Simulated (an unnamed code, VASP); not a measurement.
## Two plane-wave programs on MgBeS3

```
Mg Be S
1.0
     1.87760   -3.25395   -0.00002
    -5.61029   -3.24101   -0.00032
    -0.00018   -0.00066   -7.45680
Mg Be S
2 2 6
Direct
  0.00065 0.66723 0.79091
  0.50100 0.16734 0.79073
  0.49876 0.83232 0.35511
  0.99898 0.33236 0.35489
  0.50025 0.83327 0.62109
  0.00056 0.33335 0.62083
  0.50079 0.50107 0.97987
  0.00112 0.00113 0.97991
  0.49895 0.49934 0.26331
  0.99894 0.99925 0.26336
```

Change from the starting cell: cell x2, atoms moved at random (sigma 0.1 Å) and cell strained at random (1.5 %), then relaxed without symmetry.

Alike in both runs: functional PBE; k mesh 4 × 2 × 2; occupations gaussian, width 0.1 eV; no spin polarisation.

The unnamed code relaxed the structure, and its values are those at the end. VASP's run is a single point on that final structure, the one shown.

```csv
,VASP,unnamed code
version,VASP 6.6.1,unnamed code
potentials or method,"VASP PAW PBE potentials, release 64 (Mg_sv, Be, S), cutoff 600 eV","scalar-relativistic, plane waves, PAW"
valence electrons in the cell,60,60
```

```tsv
	VASP	unnamed code	unnamed code less VASP
gap on the k mesh at the Fermi level (eV)	1.46	1.43	-0.025
least direct gap on the mesh (eV)	1.46	1.43	-0.025
rms of the force components (eV/Å)	0.037	0.002	-0.0346
```

The k mesh is coarse, so the values compare programs but aren't converged. Noted on VASP's run: the cutoff is short for stress, so the pressure is rough.

A second look at the settings:

There is a fault in the input of the VASP run above. ENCUT = 600 eV leaves little margin over the default cutoff (ENMAX) of the Mg_sv potential. An incomplete basis shows most in the stress, where it acts as a false pressure (Pulay stress), and so also in a relaxed cell. The usual choice for stresses is about 1.3 times the largest ENMAX.

The run was repeated with this line in the INCAR, all else as before:

```
ENCUT = 650
```

|  | first run | second run |
| --- | --- | --- |
| pressure (GPa) | -0.14 | -0.19 |
| gap on the k mesh (eV) | 1.46 | 1.46 |
| largest force on an atom (eV/Å) | 0.106 | 0.105 |

Here the changes are small in absolute terms, which could only be known by checking.

Both runs used VASP 6.6.1, the later one in a build with local bug fixes that don't change this comparison.

The programs were launched with these commands:

- VASP: `mpirun -np 1 vasp_std > vasp.out`
- unnamed code: `dft run input.yaml --threads 1 --pin off --max-ram 2560MiB --backend cpu --events-out ev --progress --plain --runs-dir out`
